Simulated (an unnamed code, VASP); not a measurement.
# Cross-check of GaSb between VASP and the unnamed code, part 2 of 2

One calculation is typed for both programs; each brings its own data sets. How far apart do they land? The cell is taken from a series of runs on this material, whose earlier steps may have relaxed, scaled, displaced or heated it; both programs get it as it stands.

VASP 6.6.1 and the unnamed code.

So far: Starting point; VASP: G0W0 gap, PBE0 form with 5 % exact exchange.

## Step 3: unnamed code: G0W0 gap, PBE0 form with 5 % exact exchange

Level of this step: the unnamed code beside VASP: G0W0 on Kohn-Sham DFT, plane waves, PBE0 form with 5 % exact exchange (unnamed code).

The unnamed code runs on its PAW soft_1 files.

The same cell, functional and mesh now go to the unnamed code, which takes its cutoff from its data sets.

File input.yaml:

```yaml
crystal:
  lattice:
    - [0.0, 3.059, 3.059]
    - [3.059, 0.0, 3.059]
    - [3.059, 3.059, 0.0]
  atoms:
    - { symbol: Ga, position: [0.0, 0.0, 0.0] }
    - { symbol: Sb, position: [0.25, 0.25, 0.25] }
kpoints:
  mp_grid: { grid: [6, 6, 6] }
hamiltonian:
  xc: { exchange: pbe, correlation: pbe, exx: { coeff: 0.05 } }
  pseudopotentials: { kind: paw, paw: { folder: soft_1 } }
scf:
  occupations: { method: fixed }
gw:
  n_empty_bands: 238
  ecut_chi: 150.0
  qp_bands: [v2, c2]
  qp_kpoints: band_edges
  screening: { model: contour_deformation }
```

Run with:

```
$ dft run input.yaml --threads 3 --pin off --max-ram 92160MiB --backend cuda --events-out ev --progress --plain --runs-dir out --devices 1 --max-vram 13GiB
```

Numbers of over 12 decimals in the logs are rounded to 6 here.

The log of the run:

```text
GPUs: using 1 of 1 available (devices: 1).
Engine: dft, x86_64-unknown-linux-gnu
Pseudopotentials: kind: paw
Pseudopotential: Ga, paw, valence charge 13, recommended cutoff 420 eV (normal), soft_1/Ga.paw
Pseudopotential: Sb, paw, valence charge 15, recommended cutoff 420 eV (normal), soft_1/Sb.paw
Functional definition: unnamed
  parameter a_1 = 0.05
  exchange = (1 - a_1)*pbe_x + a_1*exact_x
  correlation = pbe_c
davidson cushion auto → on  (no smearing: the cushion is to keep the highest requested band from converging to the state above it; pin scf.eigensolver.cushion to override)
device memory: the entry about to start is reckoned to put 0.6 GiB on a device that reports 30.5 GiB free (of which the cap on the GPU budget leaves the run 13.0 GiB)
GPU FFT provider: cuFFT
GPU libraries: cuBLAS 13.8.2, cuFFT 12.4.0, cuSOLVER 12.3.4
Crystal: 2 atoms, lattice volume = 57.249 Å³
Basis set: ecut = 420 eV, 1139 PW (Γ)
Bands: 18, of which v1, the nominal top of the filled ones, is band 14 counted from 1 (13 counted from 0)
Symmetry: 24 space group operations
Space group: F-43m (ITA 216), of the structure as read, at distance tolerance 3.9e-5 Å
k-points: 16 of 216 (time reversal used)
Non-local potential: Ga, projectors of the file, l = 0: 2, l = 1: 2, l = 2: 3, l = 3: 1
Non-local potential: Sb, projectors of the file, l = 0: 2, l = 1: 2, l = 2: 2, l = 3: 1
PAW form: soft (Blöchl's): semilocal exchange-correlation on the pseudo side does not see the compensation charge
PAW frozen core: Ga, regenerated for the run's functional, and the local potential with it (the file was generated under x = pbe(κ = 0.804, μ = 0.219515), c = pbe(β = 0.066725))
PAW frozen core: Sb, regenerated for the run's functional, and the local potential with it (the file was generated under x = pbe(κ = 0.804, μ = 0.219515), c = pbe(β = 0.066725))
PAW one-centre angular grid: Ga, 590 points (default); XC on 64 Gauss nodes
PAW one-centre angular grid: Sb, 590 points (default); XC on 64 Gauss nodes
Initial density: superposition of atomic densities (chi_scale 0.1, normalization cell, long waves kept (reshape's long-wave potential 0.00 eV rms))
Initial wavefunctions: pseudopotential atomic-orbital guess
GPU buffer pool allocated for 27000 grid points (all kernels)
GPU transforms: local potential and band sums: pruned to the plane-wave sphere, on 30×30×30
Functional: x = pbe(κ = 0.804, μ = 0.219515), c = pbe(β = 0.066725), warm-up for x = 0.95 pbe(κ = 0.804, μ = 0.219515) + 0.05 exact, c = pbe(β = 0.066725)
SCF iter   1: F=—  HF=-10267.895359 eV  |F-HF|=—  |Δ(HF+E_count)|=         —  Δρ=3.18e-2  dr2=4.06e-1  ethr=1.00e-1  ⟨swp⟩=5.1  Hψ=850  notcnv=0
preconditioner: auto → none  [insulator: Δε(μ)=0.001 eV  Ē_g=14.787 eV  n_scr=14 (ndim 8)  ℏωp=20.8 eV  f_vac=0.007]
SCF iter   2: F=—  HF=-10267.881452 eV  |F-HF|=—  |Δ(HF+E_count)|=   1.39e-2  Δρ=1.59e-2  dr2=8.48e-2  ethr=1.45e-3  ⟨swp⟩=4.6  Hψ=855  notcnv=0  defer=3
SCF iter   3: F=—  HF=-10267.886888 eV  |F-HF|=—  |Δ(HF+E_count)|=   5.44e-3  Δρ=4.42e-3  dr2=1.75e-2  ethr=3.03e-4  ⟨swp⟩=3.1  Hψ=760  notcnv=0
iter 4 solved again at ethr=1.22e-6 eV; its pass at ethr=6.23e-5 eV (dr2=3.40e-4 eV) is discarded
SCF iter   4: F=—  HF=-10267.880192 eV  |F-HF|=—  |Δ(HF+E_count)|=   6.70e-3  Δρ=8.88e-4  dr2=3.39e-4  ethr=1.22e-6  ⟨swp⟩=3.2  Hψ=1611  notcnv=0
SCF iter   5: F=—  HF=-10267.880091 eV  |F-HF|=—  |Δ(HF+E_count)|=   1.01e-4  Δρ=5.66e-4  dr2=7.26e-5  ethr=1.21e-6  ⟨swp⟩=3.1  Hψ=802  notcnv=0
SCF iter   6: F=—  HF=-10267.880114 eV  |F-HF|=—  |Δ(HF+E_count)|=   2.36e-5  Δρ=1.89e-4  dr2=8.79e-6  ethr=2.59e-7  ⟨swp⟩=3.8  Hψ=942  notcnv=0
SCF iter   7: F=—  HF=-10267.880109 eV  |F-HF|=—  |Δ(HF+E_count)|=   5.18e-6  Δρ=2.81e-5  dr2=2.90e-7  ethr=3.14e-8  ⟨swp⟩=3.0  Hψ=803  notcnv=0
SCF iter   8: F=-10267.880109 eV  HF=-10267.880109 eV  |F-HF|=1.63e-8  |Δ(HF+E_count)|=   1.44e-8  Δρ=4.46e-6  dr2=6.79e-9  ethr=1.04e-9  ⟨swp⟩=3.2  Hψ=852  notcnv=0
SCF 1 converged in 8 iterations: F = -10267.880109 eV  dr2 = 6.79e-9
  greatest PAW one-centre occupation: 0.995 electrons in one spin orbital (limit 2), on the Sb atom at site 1 (counted from 0), in its partial waves of l = 2
device memory: the entry about to start is reckoned to put 1.3 GiB on a device that reports 30.4 GiB free (of which the cap on the GPU budget leaves the run 13.0 GiB)
GPU FFT provider: cuFFT
GPU libraries: cuBLAS 13.8.2, cuFFT 12.4.0, cuSOLVER 12.3.4
Initial density: handed on by an earlier stage of this run
Initial wavefunctions: those handed on with the density
GPU buffer pool allocated for 27000 grid points (all kernels)
GPU transforms: local potential and band sums: pruned to the plane-wave sphere, on 30×30×30
Functional: x = 0.95 pbe(κ = 0.804, μ = 0.219515) + 0.05 exact, c = pbe(β = 0.066725)
[...]
SCF iter   5: F=—  HF=-10268.681758 eV  |F-HF|=—  |Δ(HF+E_count)|=   1.11e-6  Δρ=2.98e-5  dr2=2.40e-7  ethr=3.15e-8  ⟨swp⟩=3.0  Hψ=747  notcnv=0
SCF iter   6: F=-10268.681758 eV  HF=-10268.681758 eV  |F-HF|=4.26e-9  |Δ(HF+E_count)|=   6.44e-8  Δρ=5.85e-6  dr2=3.71e-8  ethr=7.57e-10  ⟨swp⟩=3.2  Hψ=783  notcnv=0
SCF 2 converged in 6 iterations: F = -10268.681758 eV  dr2 = 3.71e-8
hybrid outer 1: dexx = +1.241e-4 eV, tail = 1.82e-7 eV
GPU FFT provider: cuFFT
GPU libraries: cuBLAS 13.8.2, cuFFT 12.4.0, cuSOLVER 12.3.4
[...]
NSCF: frozen V_eff on 1 k-points
device memory: the entry about to start is reckoned to put 0.3 GiB on a device that reports 30.3 GiB free (of which the cap on the GPU budget leaves the run 13.0 GiB)
NSCF: frozen V_eff on 1 k-points
hybrid SCF converged: 2 outer / 8 inner (+8 warm-up), last move |dexx| = 2.00e-9 eV, tail = 1.00e-8 eV
Stability not checked: this state was not tested for a lower state beside it, because the functional holds exact exchange (a hybrid, or Hartree-Fock), whose exchange loop this test does not read (fock_operator; see scf.lower_state_search)
Free energy (F): -10268.681759 eV
Frozen-core exchange: fock
Harris-Foulkes:  -10268.681759 eV  (|F-HF|=8.11e-10)
Internal energy: -10268.681759 eV  (E = F + TS)
E sigma→0 (E₀):  -10268.681759 eV
Fermi energy:    7.706965 eV
--- Per-component energies (eV) ---
  E_band       = -272.284263
  E_kinetic    = 274.985084
  E_local      = -3379.883398  (includes V_loc(G=0)·N_el)
  E_nonlocal   = 297.618985
  E_hartree    = 1732.014342
  E_xc         = -153.805346
  E_vxc        = -138.965358  (∫ρ·V_xc dr)
  E_exx        = -20.000080  (= α·E_x^exact, valence–valence)
  E_paw        = -6525.716904  (= ΣΔE_a)
  E_vpaw       = -750.065719  (= ΣTr[D̂ρ^β])
  E_aug_tail   = -0.000082  (compensation charges beyond the density's cutoff)
  E_ewald      = -2493.919138
  E_core_change = 0.024778  (= ΣΔE_core)
  E_smearing   = -0.000000  (= −TS)
  E_closure    = 0.000000  (closes the sum)
  Σ components = -10268.681759   (vs F -10268.681759, Δ=0.00e0)
--- Band table (eV; the first three rows and the last of 16) ---
  k-point 0: bands = [... 10 lower, -4.0300, 7.7070, 7.7070, 7.7070, 7.9943, 10.7386]
  k-point 1: bands = [... 10 lower, -3.7421, 4.9754, 7.2984, 7.2984, 8.9584, 11.2909]
  k-point 2: bands = [... 10 lower, -2.9732, 2.4250, 6.7409, 6.7409, 8.5344, 11.7483]
  k-point 15: bands = [... 10 lower, -1.4857, 0.8532, 4.4518, 4.6317, 10.5285, 10.7907]
  guard bands above this table: 2 of the run's 18 bands. The solve was not asked for them (output.publish_guard_bands: true or output.eigenvalues: true publishes all)
--- G₀W₀: contour deformation, 8 samples at zero and on the imaginary axis and 2 off it, 216 q-points, 238 empty bands' worth ---
  eigenvalues of the whole cell's RPA ε∞ on this k-mesh (on a slab, of 1 + 4πα/V) = 274.6659, 274.6659, 274.6659; static W/v taken at q = 0 is 0.003641
  bands read: the sum over 252 bands ends inside a degenerate multiplet in 1 slot, whose members it reads at an even weight; the widest, k=4: bands 252 to 253 (counted from 1) at 1/2 each
  gw.qp_kpoints: band_edges: 8 of 16 stored k-points solved, in 1 pass; an edge of the gap read off the rows below is read off those points alone
    valence top: of the k-points left out ik 8 came nearest to being solved in a further pass, in band 14 (counted from 1, as in the quasiparticle table): it holds the edge there only if its correction is more favourable than any solved in that band by at least 0.562 eV; those differ by 0.042 eV
    conduction bottom: of the k-points left out ik 10 came nearest to being solved in a further pass, in band 15 (counted from 1, as in the quasiparticle table): it holds the edge there only if its correction is more favourable than any solved in that band by at least 0.953 eV; those differ by 0.293 eV
    ik  band        ε_KS         Σx   Σc(E_QP)       V_xc       Z   E_QP_lin       E_QP  E_QP is
     0    13      7.7070   -15.2922     0.5906   -14.3115  0.7600     7.3099     7.3169  root
     0    14      7.7070   -15.2922     0.5906   -14.3115  0.7600     7.3099     7.3169  root
     0    15      7.9943   -12.2117    -3.7142   -15.9905  0.7663     8.0590     8.0588  root
     0    16     10.7386    -7.6540    -4.0370   -11.5443  0.7501    10.5927    10.5920  root
     1    13      7.2984   -14.9730     0.6969   -13.8807  0.7569     6.8956     6.9029  root
     1    14      7.2984   -14.9730     0.6969   -13.8807  0.7569     6.8956     6.9029  root
     1    15      8.9584   -10.0566    -3.6698   -13.6601  0.7625     8.8922     8.8920  root
     1    16     11.2909    -7.8060    -4.2039   -11.8633  0.7438    11.1451    11.1443  root
     2    13      6.7409   -14.8555     0.9381   -13.5072  0.7517     6.3223     6.3307  root
     2    14      6.7409   -14.8555     0.9381   -13.5072  0.7517     6.3223     6.3307  root
     2    15      8.5344    -9.5193    -3.5981   -13.0206  0.7661     8.4379     8.4376  root
     2    16     11.7483    -7.3047    -4.3499   -11.4876  0.7392    11.5824    11.5814  root
     3    13      6.5271   -14.8523     1.0385   -13.3967  0.7496     6.1011     6.1100  root
     3    14      6.5271   -14.8523     1.0385   -13.3967  0.7496     6.1011     6.1100  root
     3    15      8.3413    -9.5516    -3.5473   -12.9934  0.7672     8.2361     8.2358  root
     3    16     11.7277    -7.0056    -4.3151   -11.1378  0.7409    11.5461    11.5448  root
     4    13      6.6645   -14.5720     0.9056   -13.2606  0.7510     6.2505     6.2587  root
     4    14      6.6645   -14.5720     0.9056   -13.2606  0.7510     6.2505     6.2587  root
     4    15      9.6023    -8.3941    -3.7158   -11.9531  0.7592     9.4463     9.4455  root
     4    16     10.6448    -9.3820    -4.0857   -13.3610  0.7533    10.5385    10.5381  root
     6    13      5.0854   -14.3086     1.4519   -12.4592  0.7290     4.6793     4.6879  root
     6    14      6.0506   -14.6166     1.2145   -12.9779  0.7436     5.6168     5.6264  root
     6    15      9.6324    -8.7736    -3.7928   -12.4200  0.7602     9.4868     9.4860  root
     6    16     11.6539    -7.2789    -4.3754   -11.4725  0.7415    11.4733    11.4721  root
     9    13      5.4977   -14.4428     1.4535   -12.5616  0.7347     5.0597     5.0700  root
     9    14      5.4977   -14.4428     1.4535   -12.5616  0.7347     5.0597     5.0700  root
     9    15      8.8919    -7.4973    -3.5246   -10.7935  0.7677     8.6651     8.6636  root
     9    16     10.0685    -6.9122    -3.9551   -10.6369  0.7620     9.8399     9.8381  root
    12    13      5.0736   -14.4224     1.6531   -12.3373  0.7274     4.6307     4.6417  root
    12    14      5.0736   -14.4224     1.6531   -12.3373  0.7274     4.6307     4.6417  root
    12    15      8.8389    -7.6492    -3.5460   -10.9752  0.7671     8.6204     8.6189  root
    12    16      9.1812    -6.4659    -3.6734    -9.8481  0.7713     8.8926     8.8900  root
```

The job ended after 51 s (1 × NVIDIA H100 80GB HBM3 (shared by up to 6 runs) with 3 threads of AMD EPYC 7R13 (Zen 3), shared host; peak memory 1.5 GiB).

The column dr2 measures how far the density is from self-consistency, as an energy; F and HF (Harris–Foulkes) agree once it is small.

## Step 4: Side by side

Known differences besides the potentials themselves: exact exchange at q = 0 is treated differently, which shows on coarse meshes; VASP keeps PBE cores, the unnamed code makes them for the functional; fixed occupations in the unnamed code, narrow Gaussian smearing in VASP; the cutoff is 420 eV in the unnamed code and 430 eV in VASP; the unnamed code integrates over frequency by contour deformation, VASP on a grid of NOMEGA points; the unnamed code's G0W0 levels solve the quasiparticle equation, VASP's are linearised. Total energies have different zeros and are not compared.

Compared:

```csv
quantity,unnamed code,VASP,difference
G0W0 gap on the mesh (eV),0.74,1.29,-0.55
Kohn-Sham gap under it (eV),0.29,1.42,-1.13
```

## Step 5: Outcome

```yaml
difference_in_g0w0_gap_on_the_mesh_g0w0_gap_pbe0_form_with_5_exact_exchange: -0.55 eV
```

In words: The difference in G0W0 gap on the mesh is -0.55 eV (G0W0 gap, PBE0 form with 5 % exact exchange). What causes the difference of the G0W0 gap, PBE0 form with 5 % exact exchange pair stays open here. Such differences can come from data sets, numerical settings and the points named under the comparisons, not from the functional's error against experiment.

## Correction: the share of exact exchange, and the frequency grid

This part doesn't show the input or log of the run discussed here.

The two programs did not start from the same functional. The comparison was meant to have 5 % exact exchange, as the headings say and as the unnamed code was given, but the INCAR of VASP's G0W0 run has AEXX = 0.25. That is a valid input, so VASP had no reason to object, and the first comparison says nothing about the programs. The ground state, the empty bands and the GW step all have to be run again with the right share.

The frequency grid is coarse too. NOMEGA = 64 has to cover frequencies up to 194 eV, and near 10 eV its points are 0.51 eV apart. A coarse grid also brings a wide broadening, because the default CSHIFT goes as OMEGAMAX/NOMEGA, and that shifts the quasiparticle levels.

The rerun takes more frequencies, sets the end of the grid's dense part (OMEGAMAX), and fixes CSHIFT so that grid and broadening can be tested one at a time. After a fresh ground state and empty bands, the GW step runs with these changes:

```diff
-AEXX = 0.25
+AEXX = 0.05
-NOMEGA = 64
+NOMEGA = 384
+MAXMEM = 1400
+OMEGAMAX = 30
+CSHIFT = 0.2
```

MAXMEM only caps each rank's memory. Started by `mpirun -np 32 vasp_std`, it gives these band edges in OUTCAR:

```text
 k-point   1 :       0.0000    0.0000    0.0000
  band No.  KS-energies  QP-energies   sigma(KS)   V_xc(KS)     V^pw_x(r,r')   Z            occupation Imag(sigma)
    ...
     14       3.6657       3.2694     -12.2848     -11.7623     -12.7352       0.7586       2.0000       0.0081
     15       3.9559       4.0861     -11.8332     -12.0038      -8.2243       0.7633       0.0000      -0.0661
```

The series that tests it:

| run | NOMEGA | OMEGAMAX (eV) | CSHIFT (eV) | spacing near 10 eV (eV) | gap (eV) |
| --- | --- | --- | --- | --- | --- |
| first run | 64 | default | default | 0.51 | 1.293 |
| with AEXX mended | 64 | default | default | 0.34 | 0.866 |
| test | 192 | 30 | 0.4 | 0.12 | 0.848 |
| test | 192 | 30 | 0.2 | 0.12 | 0.818 |
| rerun | 384 | 30 | 0.2 | 0.11 | 0.817 |
| test | 384 | 30 | 0.1 | 0.11 | 0.805 |

Doubling the grid from 192 to 384 points moves the gap by 1 meV. By the logs the larger grid is hardly any finer near 10 eV, so it doesn't test the spacing there. Halving the broadening from 0.4 to 0.2 eV moves it by 30 meV, and halving it again by 12 meV. Apart from that spacing, the rerun is converged in the frequency integration to about 0.03 eV. The first run was on 8 MPI ranks of Intel Xeon 6975P-C (Granite Rapids), shared host. The new runs used another build of VASP 6.6.1, on 32 MPI ranks of AMD EPYC (Zen 3) in a virtual machine, shared host.

The quasiparticle gap on this mesh is 0.82 eV, not 1.29 eV: the first set-up put it 0.48 eV (58 %) too high. Convergence in the bands, the response cutoff and the k mesh is a separate matter, which this test doesn't settle.

Beside the unnamed code, whose run is unchanged:

| quantity (eV) | unnamed code | VASP, first | VASP, rerun | difference, first | difference, rerun |
| --- | --- | --- | --- | --- | --- |
| G0W0 gap | 0.74 | 1.29 | 0.82 | -0.55 | -0.07 |
| starting gap | 0.29 | 1.42 | 0.29 | -1.13 | 0.00 |

The two programs' G0W0 gaps were 0.55 eV apart, and now are 0.07 eV apart. Most of the first difference came from VASP's set-up.

[Lines on the potential files, build, host, timing and source positions are cut from VASP's logs without a mark.]

[Logs are printed without paths, hosts, clocks, repeated set-up lines and the standing remarks that a program may print on its own settings, such as how far it seeks lower states.]

[Hosts, paths, dates, database ids (printed as entryN), source tags and the programs' standing remarks are cut or masked in the printed files.]

[VASP runs that did not converge can be left out without a line of their own.]
